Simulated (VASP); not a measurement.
Input of a VASP 6.6.1 run:

The input POSCAR:

```
BiTeBr
1.0
    4.3096251506      0.0000000000      0.0000000000
   -2.1548125753      3.7322448612      0.0000000000
    0.0000000000      0.0000000000      6.8077732200
Bi Te Br
1 1 1
Direct
    0.0000000000      0.0000000000      0.0061479500
    0.3333333333      0.6666666667      0.2609319900
    0.6666666667      0.3333333333      0.7329200600
```

INCAR.step1

```
SYSTEM = BiTeBr
PREC = Accurate
ENCUT = 500
EDIFF = 1E-8
ISMEAR = 0
SIGMA = 0.01
LREAL = .FALSE.
LASPH = .TRUE.
NELM = 100
ALGO = Normal
LWAVE = .TRUE.
LCHARG = .FALSE.
GGA = PE
KPAR = 4
```

File INCAR.step2:

```
SYSTEM = BiTeBr
PREC = Accurate
ENCUT = 500
EDIFF = 1E-8
ISMEAR = 0
SIGMA = 0.01
LREAL = .FALSE.
LASPH = .TRUE.
NELM = 1
ALGO = Exact
LWAVE = .TRUE.
LCHARG = .FALSE.
GGA = PE
NBANDS = 341
LOPTICS = .TRUE.
ISTART = 1
KPAR = 4
```

INCAR.step3

```
SYSTEM = BiTeBr
PREC = Accurate
ENCUT = 500
EDIFF = 1E-8
ISMEAR = 0
SIGMA = 0.01
LREAL = .FALSE.
LASPH = .TRUE.
ALGO = EVGW0
LWAVE = .FALSE.
LCHARG = .FALSE.
GGA = PE
NELMGW = 4
NBANDS = 341
ENCUTGW = 120
NOMEGA = 50
PRECFOCK = Fast
ISTART = 1
NBANDSGW = 23
KPAR = 4
```

Contents of KPOINTS:

```
regular mesh
0
G
  4 4 2
  0 0 0
```

Potentials or basis: VASP PAW PBE potentials, release 64 (Bi_d_GW, Te_GW, Br_GW).

Command:

```bash
$ cat potpaw_PBE.64/Bi_d_GW/POTCAR potpaw_PBE.64/Te_GW/POTCAR potpaw_PBE.64/Br_GW/POTCAR > POTCAR
$ cp INCAR.step1 INCAR
$ mpirun -np 4 vasp_std > vasp.out
$ cp INCAR.step2 INCAR
$ mpirun -np 4 vasp_std > vasp.out
$ cp INCAR.step3 INCAR
$ mpirun -np 4 vasp_std > vasp.out
```

Predict the quasiparticle gap.

2.80 eV.

What does it give for the least direct quasiparticle gap?

2.80 eV.

What does it give for the band gap on the k mesh, mean-field level?

1.28 eV, direct.

Quasiparticle gap after each update of the energies (eV): 2.65, 2.78, 2.80, 2.80

Caveat: the k mesh is coarse (spacing up to 0.46 Å⁻¹), so the values aren't converged; screening cutoff and mesh are small and nothing is extrapolated, so the quasiparticle values aren't converged; spin-orbit coupling is left out, which as a rule narrows the gap of such compounds by several tenths of an eV. A k mesh can miss the band edges.

Timing: the VASP run behind this (3 atoms in its input) needed 21 min on 4 MPI ranks of Intel Xeon Platinum 8488C (Sapphire Rapids). The host was shared with other jobs, which can slow a run.

Refining the calculation:

The output of the VASP run above holds a warning:

```
Automatic setting of frequency mesh for GW failed. Frequency mesh
properly not suitable for determining QP energies. Consider
increasing number of kpoints.
```

The frequency grid, with NOMEGA = 50 and OMEGAMAX left to VASP, is too coarse for a Kohn–Sham gap of 1.28 eV. The warning speaks of k-points, but it appears when OMEGAMAX/NOMEGA is more than about half the Kohn–Sham gap, and a denser frequency grid ends it on the same k mesh.

So the calculation was run again with these lines in the INCAR, all else as before:

```
NOMEGA = 96
OMEGAMAX = 30
```

The warning no longer appears. A third run, with NOMEGA = 192, tests whether that is enough.

|  | first run | second run | third run |
| --- | --- | --- | --- |
| quasiparticle gap (eV) | 2.80 | 1.99 | 1.97 |

The coarse grid made the gap 0.81 eV wider than the second run's. Refining further moves it by only 0.02 eV, so about 1.97 eV is the value to keep from these settings. The k mesh, the bands and the response cutoff are unchanged, so this says nothing about their convergence.

All runs used VASP 6.6.1, the later ones in a build with local bug fixes that don't change this comparison. The second took 59 min on one core of an Intel Xeon 6975P-C, on a shared host.
